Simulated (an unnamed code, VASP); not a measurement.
# Cross-check of Zn3SbN3 between VASP and the unnamed code, part 2 of 2

One calculation is typed for both programs; each brings its own data sets. How far apart do they land? The cell is taken from a series of runs on this material, whose earlier steps may have relaxed, scaled, displaced or heated it; both programs get it as it stands.

VASP 6.6.1 and the unnamed code.

So far: The starting structure; VASP: G0W0 gap, PBE, DFT+U.

## Step 3: unnamed code: G0W0 gap, PBE, DFT+U

Level of this step: the unnamed code beside VASP: G0W0 on Kohn-Sham DFT, plane waves, PBE, DFT+U (unnamed code).

The unnamed code runs on its PAW soft_1 files.

The same cell, functional and mesh now go to the unnamed code, which takes its cutoff from its data sets.

File input.yaml:

```yaml
crystal:
  lattice:
    - [3.3938895471, -3.283248115, 0.0]
    - [3.3938895471, 3.283248115, 0.0]
    - [-3.2155964401, 0.0, 4.5561292986]
  atoms:
    - { symbol: Zn, position: [0.64265811, 0.64265811, 0.11808447] }
    - { symbol: Zn, position: [0.75601403, 0.31486041, 0.51982585] }
    - { symbol: Zn, position: [0.31486041, 0.75601403, 0.51982585] }
    - { symbol: Sb, position: [0.06050886, 0.06050886, 0.00241463] }
    - { symbol: "N", position: [0.41103526, 0.94206134, 0.29988336] }
    - { symbol: "N", position: [0.94206134, 0.41103526, 0.29988336] }
    - { symbol: "N", position: [0.698722, 0.698722, 0.81219049] }
kpoints:
  mp_grid: { grid: [4, 4, 4] }
hamiltonian:
  xc: pbe
  hubbard:
    projectors: ortho-atomic
    sites: [{ species: Zn, l: d, u_eff: 2.0 }]
  pseudopotentials: { kind: paw, paw: { folder: soft_1 } }
scf:
  occupations: { method: fixed }
gw:
  n_empty_bands: 423
  ecut_chi: 150.0
  qp_bands: [v2, c2]
  qp_kpoints: band_edges
  screening: { model: contour_deformation }
```

On the command line:

```sh
> dft run input.yaml --threads 2 --pin off --max-ram 92160MiB --backend cuda --events-out ev --progress --plain --runs-dir out --devices 1 --max-vram 13GiB
```

Numbers of over 12 decimals in the logs are rounded to 6 here.

Output:

```text
GPUs: using 1 of 1 available (devices: 1).
Engine: dft, x86_64-unknown-linux-gnu
Pseudopotentials: kind: paw
Pseudopotential: Zn, paw, valence charge 12, recommended cutoff 420 eV (normal), soft_1/Zn.paw
Pseudopotential: Sb, paw, valence charge 15, recommended cutoff 420 eV (normal), soft_1/Sb.paw
Pseudopotential: N, paw, valence charge 5, recommended cutoff 420 eV (normal), soft_1/N.paw
Functional definition: PBE
  parameter kappa = 0.804
  parameter beta = 0.066725
  exchange = pbe_x(kappa = kappa, mu = beta*pi^2/3)
  correlation = pbe_c(beta = beta)
device memory: the entry about to start is reckoned to put 1.4 GiB on a device that reports 58.9 GiB free (of which the cap on the GPU budget leaves the run 13.0 GiB)
GPU FFT provider: cuFFT
GPU libraries: cuBLAS 13.8.2, cuFFT 12.4.0, cuSOLVER 12.3.4
Crystal: 7 atoms, lattice volume = 101.538 Å³
Basis set: ecut = 420 eV, 1987 PW (Γ)
Bands: 40, of which v1, the nominal top of the filled ones, is band 33 counted from 1 (32 counted from 0)
Symmetry: 2 space group operations
Space group: Cm (ITA 8), of the structure as read, at distance tolerance 4.7e-5 Å
k-points: 24 of 64 (time reversal used)
Non-local potential: Zn, projectors of the file, l = 0: 2, l = 1: 2, l = 2: 3, l = 3: 1
Non-local potential: Sb, projectors of the file, l = 0: 2, l = 1: 2, l = 2: 2, l = 3: 1
Non-local potential: N, projectors of the file, l = 0: 2, l = 1: 2, l = 2: 1
PAW form: soft (Blöchl's): semilocal exchange-correlation on the pseudo side does not see the compensation charge
PAW one-centre angular grid: Zn, 590 points (default); XC on 64 Gauss nodes
PAW one-centre angular grid: Sb, 590 points (default); XC on 64 Gauss nodes
PAW one-centre angular grid: N, 110 points (default); XC on 64 Gauss nodes
Initial density: superposition of atomic densities (chi_scale 0.1, normalization cell, long waves of neutral atoms under a Hubbard term (reshape's long-wave potential 0.03 eV rms, cloud 2.10 Å wide))
Initial wavefunctions: pseudopotential atomic-orbital guess
GPU buffer pool allocated for 40960 grid points (all kernels)
GPU transforms: local potential and band sums: pruned to the plane-wave sphere, on 32×32×40
Functional: x = pbe(κ = 0.804, μ = 0.219515), c = pbe(β = 0.066725)
SCF iter   1: F=—  HF=-17594.554525 eV  |F-HF|=—  |Δ(HF+E_count)|=         —  Δρ=7.77e-2  dr2=7.54e0  ethr=3.10e-3  ⟨swp⟩=4.9  Hψ=3805  notcnv=0  defer=117
preconditioner: auto → Resta (q_TF=auto, 2.539 Å⁻¹)  ε∞=5.0  [insulator: Δε(μ)=2.193 eV  Ē_g=14.978 eV  n_scr=30 (ndim 8)  ℏωp=29.9 eV  f_vac=0.006  ε∞_Penn≈5.0]
SCF iter   2: F=—  HF=-17592.763401 eV  |F-HF|=—  |Δ(HF+E_count)|=    1.79e0  Δρ=2.94e-2  dr2=5.31e-1  ethr=3.10e-3  ⟨swp⟩=3.0  Hψ=1963  notcnv=0  defer=120
SCF iter   3: F=—  HF=-17592.667158 eV  |F-HF|=—  |Δ(HF+E_count)|=   9.62e-2  Δρ=1.55e-2  dr2=1.94e-1  ethr=8.05e-4  ⟨swp⟩=3.0  Hψ=1537  notcnv=0  defer=120
SCF iter   4: F=—  HF=-17592.657568 eV  |F-HF|=—  |Δ(HF+E_count)|=   9.59e-3  Δρ=7.93e-3  dr2=3.45e-2  ethr=2.95e-4  ⟨swp⟩=2.1  Hψ=1514  notcnv=0  defer=120
SCF iter   5: F=—  HF=-17592.649588 eV  |F-HF|=—  |Δ(HF+E_count)|=   7.98e-3  Δρ=1.71e-3  dr2=2.60e-3  ethr=5.23e-5  ⟨swp⟩=2.0  Hψ=1786  notcnv=0  defer=120
SCF iter   6: F=—  HF=-17592.650831 eV  |F-HF|=—  |Δ(HF+E_count)|=   1.24e-3  Δρ=4.09e-4  dr2=2.06e-4  ethr=3.95e-6  ⟨swp⟩=2.0  Hψ=1574  notcnv=0  defer=120
SCF iter   7: F=—  HF=-17592.651017 eV  |F-HF|=—  |Δ(HF+E_count)|=   1.87e-4  Δρ=2.01e-4  dr2=4.42e-5  ethr=3.12e-7  ⟨swp⟩=2.0  Hψ=1694  notcnv=0  defer=118
SCF iter   8: F=—  HF=-17592.651041 eV  |F-HF|=—  |Δ(HF+E_count)|=   2.40e-5  Δρ=1.82e-4  dr2=3.10e-5  ethr=6.70e-8  ⟨swp⟩=2.0  Hψ=1680  notcnv=0  defer=73
SCF iter   9: F=—  HF=-17592.651036 eV  |F-HF|=—  |Δ(HF+E_count)|=   5.73e-6  Δρ=4.49e-5  dr2=1.65e-6  ethr=4.70e-8  ⟨swp⟩=2.0  Hψ=1518  notcnv=0  defer=74
SCF iter  10: F=—  HF=-17592.651036 eV  |F-HF|=—  |Δ(HF+E_count)|=   5.76e-7  Δρ=1.85e-5  dr2=3.14e-7  ethr=2.51e-9  ⟨swp⟩=2.0  Hψ=1480  notcnv=0  defer=77
SCF iter  11: F=—  HF=-17592.651036 eV  |F-HF|=—  |Δ(HF+E_count)|=   2.65e-7  Δρ=1.54e-5  dr2=1.94e-7  ethr=1.52e-10  ⟨swp⟩=10.4  Hψ=4262  notcnv=0
SCF iter  12: F=-17592.651036 eV  HF=-17592.651036 eV  |F-HF|=5.85e-9  |Δ(HF+E_count)|=   4.48e-8  Δρ=3.90e-6  dr2=1.23e-8  ethr=1.52e-10  ⟨swp⟩=1.0  Hψ=2548  notcnv=0
SCF 1 converged in 12 iterations: F = -17592.651036 eV  dr2 = 1.23e-8
  greatest PAW one-centre occupation: 0.996 electrons in one spin orbital (limit 2), on the Sb atom at site 3 (counted from 0), in its partial waves of l = 2
device memory: the entry about to start is reckoned to put 1.4 GiB (of the 1.6 GiB reckoned in all, the device holds 0.2 GiB already) on a device that reports 58.8 GiB free (of which the cap on the GPU budget leaves the run 12.9 GiB)
NSCF: frozen V_eff on 24 k-points, pencils in batches of 32, up to order 160
[...]
k-point 1: bands = [... 29 lower, 6.4282, 7.2737, 7.5494, 8.2970, 9.9822, 11.9166, 12.2107, 13.1083, ... 3 higher]
  k-point 2: bands = [... 29 lower, 6.9544, 7.0991, 7.3394, 8.2326, 10.3771, 11.2122, 11.4772, 13.4607, ... 3 higher]
  k-point 23: bands = [... 29 lower, 7.2089, 7.3793, 7.8899, 8.3462, 11.7645, 12.5592, 13.1699, 13.3241, ... 3 higher]
Occupation matrices written to <dir>
--- G₀W₀: contour deformation, 7 samples at zero and on the imaginary axis and 2 off it, 64 q-points, 423 empty bands' worth ---
  eigenvalues of the whole cell's RPA ε∞ on this k-mesh (on a slab, of 1 + 4πα/V) = 7.0582, 7.9687, 7.9957; static W/v taken at q = 0 is 0.130547
  gw.qp_kpoints: band_edges: 19 of 24 stored k-points solved, in 1 pass; an edge of the gap read off the rows below is read off those points alone
    valence top: of the k-points left out ik 16 came nearest to being solved in a further pass, in band 33 (counted from 1, as in the quasiparticle table): it holds the edge there only if its correction is more favourable than any solved in that band by at least 0.500 eV; those differ by 0.087 eV
    conduction bottom: of the k-points left out ik 11 came nearest to being solved in a further pass, in band 34 (counted from 1, as in the quasiparticle table): it holds the edge there only if its correction is more favourable than any solved in that band by at least 0.865 eV; those differ by 0.240 eV
    ik  band        ε_KS         Σx   Σc(E_QP)       V_xc       Z   E_QP_lin       E_QP  E_QP is
     0    32      7.5702   -24.2612     3.5130   -20.1802  0.7304     6.9946     7.0022  root
     0    33      7.8973   -24.3296     3.3105   -20.4522  0.7374     7.3236     7.3305  root
     0    34     10.8566   -10.5248    -3.6599   -14.3649  0.7812    11.0373    11.0368  root
     0    35     11.7889   -12.9596    -3.5236   -16.7529  0.7620    12.0600    12.0586  root
     1    32      7.5494   -24.3027     3.5496   -20.2018  0.7287     6.9910     6.9982  root
     1    33      8.2970   -22.7832     2.7188   -19.5542  0.7431     7.7821     7.7869  root
     1    34      9.9822   -11.3051    -3.2590   -14.7195  0.7833    10.1378    10.1375  root
     1    35     11.9166   -10.2270    -4.0505   -14.5460  0.7641    12.1868    12.1852  root
     2    32      7.3394   -23.5713     3.5616   -19.4825  0.7242     6.8052     6.8122  root
     2    33      8.2326   -22.2887     2.4750   -19.3043  0.7455     7.7184     7.7232  root
     2    34     10.3771   -11.4916    -3.3680   -15.0991  0.7737    10.6174    10.6166  root
     2    35     11.2122   -10.0512    -3.7851   -14.0057  0.7790    11.3821    11.3817  root
     3    32      7.4650   -24.5486     3.6087   -20.3633  0.7281     6.8801     6.8884  root
     3    33      8.2445   -22.6871     2.8143   -19.3426  0.7428     7.7089     7.7143  root
     3    34     10.9384   -11.0822    -3.5244   -14.8187  0.7728    11.1513    11.1506  root
     3    35     11.7509   -10.3864    -3.8904   -14.5313  0.7669    12.0065    12.0054  root
     4    32      7.1700   -23.5894     3.5162   -19.4937  0.7260     6.5813     6.5905  root
     4    33      8.1178   -21.6676     2.5934   -18.5300  0.7448     7.5678     7.5736  root
     4    34     10.7629   -11.5463    -3.5139   -15.3074  0.7723    11.0110    11.0101  root
     4    35     11.3112   -10.6118    -3.6906   -14.5295  0.7715    11.5391    11.5383  root
     5    32      7.4458   -23.8721     3.5606   -19.7656  0.7272     6.8925     6.8999  root
     5    33      8.0735   -21.4046     2.4019   -18.4732  0.7454     7.5386     7.5441  root
     5    34     10.7769   -11.2693    -3.5065   -15.0322  0.7706    11.0343    11.0334  root
     5    35     11.3970   -10.9976    -3.6456   -14.8703  0.7681    11.6250    11.6241  root
[...]
22    32      7.9353   -25.1179     3.5923   -21.0071  0.7290     7.4110     7.4168  root
    22    33      7.9522   -22.8456     2.9322   -19.3546  0.7411     7.3870     7.3934  root
    22    34     11.4326   -10.3921    -4.0726   -14.7907  0.7734    11.7603    11.7585  root
    22    35     12.0799   -10.7655    -4.1028   -15.2316  0.7530    12.4464    12.4431  root
    23    32      7.8899   -25.6540     3.7348   -21.3770  0.7302     7.3414     7.3478  root
    23    33      8.3462   -25.0580     3.4955   -21.0829  0.7293     7.8620     7.8667  root
    23    34     11.7645    -9.1090    -4.0571   -13.4104  0.7682    12.0100    12.0088  root
    23    35     12.5592    -9.9509    -4.2566   -14.5089  0.7496    12.8633    12.8607  root
```

It took 57 s on 1 × NVIDIA H100 80GB HBM3 (shared by up to 6 runs) with 2 threads of AMD EPYC 7R13 (Zen 3), shared host; peak memory 2.3 GiB.

Reading the cycles: dr2 is the Hartree energy of the density residual (eV), the measure of convergence; HF is the Harris–Foulkes estimate of the energy, which meets the free energy F at convergence.

## Step 4: Side by side

Known differences besides the potentials themselves: U acts on the PAW sphere in VASP and on atomic orbitals in the unnamed code, so only states and trends compare; fixed occupations in the unnamed code, narrow Gaussian smearing in VASP; the data sets hold 66 valence electrons in the unnamed code (on its PAW soft_1 files) and 90 in VASP; the cutoff is 420 eV in the unnamed code and 450 eV in VASP; the unnamed code integrates over frequency by contour deformation, VASP on a grid of NOMEGA points; the unnamed code's G0W0 levels solve the quasiparticle equation, VASP's are linearised. Total energies have different zeros and are not compared.

The two programs side by side:

| quantity | unnamed code | VASP | difference |
| --- | --- | --- | --- |
| G0W0 gap on the mesh (eV) | 2.15 | 2.45 | -0.30 |
| Kohn-Sham gap under it (eV) | 1.48 | 1.49 | 0.00 |

VASP's log warns that its frequency grid doesn't suit quasiparticle energies on this mesh.

## Step 5: Results

| Property | Result |
| --- | --- |
| difference in G0W0 gap on the mesh (G0W0 gap, PBE, DFT+U) | -0.30 eV |

In words: The difference in G0W0 gap on the mesh is -0.30 eV (G0W0 gap, PBE, DFT+U). The data sets hold unlike numbers of valence electrons (66 in the unnamed code and 90 in VASP), so part of the differences comes from the potentials. Part of the difference in the G0W0 gap can come from VASP's linearised levels. How closely two codes agree says nothing of how well the functional describes the real material.

## Going back to the frequency grid

The run discussed here is from an earlier part, so its input isn't shown above.

The log of VASP's G0W0 run holds a warning that should have been acted on:

```text
 -----------------------------------------------------------------------------
|                                                                             |
|           W    W    AA    RRRRR   N    N  II  N    N   GGGG   !!!           |
|           W    W   A  A   R    R  NN   N  II  NN   N  G    G  !!!           |
|           W    W  A    A  R    R  N N  N  II  N N  N  G       !!!           |
|           W WW W  AAAAAA  RRRRR   N  N N  II  N  N N  G  GGG   !            |
|           WW  WW  A    A  R   R   N   NN  II  N   NN  G    G                |
|           W    W  A    A  R    R  N    N  II  N    N   GGGG   !!!           |
|                                                                             |
|     Automatic setting of frequency mesh for GW failed. Frequency mesh       |
|     properly not suitable for determining QP energies. Consider             |
|     increasing number of kpoints.                                           |
|                                                                             |
 -----------------------------------------------------------------------------
```

NOMEGA = 64 has to cover frequencies up to 294 eV, and near 10 eV its points are 1.27 eV apart. Its first step, 1.34 eV, is too large beside a starting gap of 1.49 eV. The warning suggests more k points, but the grid itself can be refined on the same mesh. A coarse grid also brings a wide broadening, because the default CSHIFT goes as OMEGAMAX/NOMEGA, and that shifts the quasiparticle levels.

The rerun takes more frequencies, sets the end of the grid's dense part (OMEGAMAX), and fixes CSHIFT so that grid and broadening can be tested one at a time. After a fresh ground state and empty bands, the GW step runs with these changes:

```diff
-NOMEGA = 64
+NOMEGA = 384
+MAXMEM = 1400
+OMEGAMAX = 30
+CSHIFT = 0.2
```

MAXMEM only caps each rank's memory. Started by `mpirun -np 32 vasp_std`, it gives these band edges in OUTCAR:

```text
 k-point   6 :      -0.2500    0.2500    0.0000
  band No.  KS-energies  QP-energies   sigma(KS)   V_xc(KS)     V^pw_x(r,r')   Z            occupation Imag(sigma)
    ...
     45       4.1243       3.7063     -18.8223     -18.2568     -21.6679       0.7393       2.0000       0.0369
    ...
 k-point   8 :       0.0000    0.0000    0.2500
  band No.  KS-energies  QP-energies   sigma(KS)   V_xc(KS)     V^pw_x(r,r')   Z            occupation Imag(sigma)
    ...
     46       5.6097       5.8096     -12.6506     -12.9069      -9.4425       0.7802       0.0000      -0.0361
```

The series that tests it:

| run | NOMEGA | OMEGAMAX (eV) | CSHIFT (eV) | spacing near 10 eV (eV) | grid warning | gap (eV) |
| --- | --- | --- | --- | --- | --- | --- |
| first run | 64 | default | default | 1.27 | yes | 2.452 |
| the same again | 64 | default | default | 1.27 | yes | 2.452 |
| test | 192 | 30 | 0.4 | 0.30 | no | 2.121 |
| test | 192 | 30 | 0.2 | 0.30 | no | 2.103 |
| rerun | 384 | 30 | 0.2 | 0.15 | no | 2.103 |

Doubling the grid from 192 to 384 points moves the gap by under 1 meV, and the warning is gone. Halving the broadening from 0.4 to 0.2 eV moves it by 18 meV. The rerun is thus converged in the frequency integration to about 0.02 eV. The first run was on 16 MPI ranks of Intel Xeon 6975P-C (Granite Rapids), shared host. The new runs used another build of VASP 6.6.1, on 32 MPI ranks of AMD EPYC (Zen 3) in a virtual machine, shared host.

The quasiparticle gap on this mesh is 2.10 eV, not 2.45 eV: the first grid put it 0.35 eV (17 %) too high. The GW correction to the starting gap is +0.62 eV in place of +0.97 eV. Any other number that rests on VASP's first quasiparticle levels is still that of the coarse grid. The reruns keep the bands, response cutoff and k mesh of the first, so they say nothing about convergence in those.

Beside the unnamed code, whose run is unchanged:

| quantity (eV) | unnamed code | VASP, first | VASP, rerun | difference, first | difference, rerun |
| --- | --- | --- | --- | --- | --- |
| G0W0 gap | 2.15 | 2.45 | 2.10 | -0.30 | +0.05 |

The two programs' G0W0 gaps were 0.30 eV apart, and now are 0.05 eV apart. Most of the first difference came from VASP's frequency grid.

[Lines on the potential files, build, host, timing and source positions are cut from VASP's logs without a mark.]

[Logs are printed without paths, hosts, clocks, repeated set-up lines and the standing remarks that a program may print on its own settings, such as how far it seeks lower states.]

[Hosts, paths, dates, database ids (printed as entryN), source tags and the programs' standing remarks are cut or masked in the printed files.]
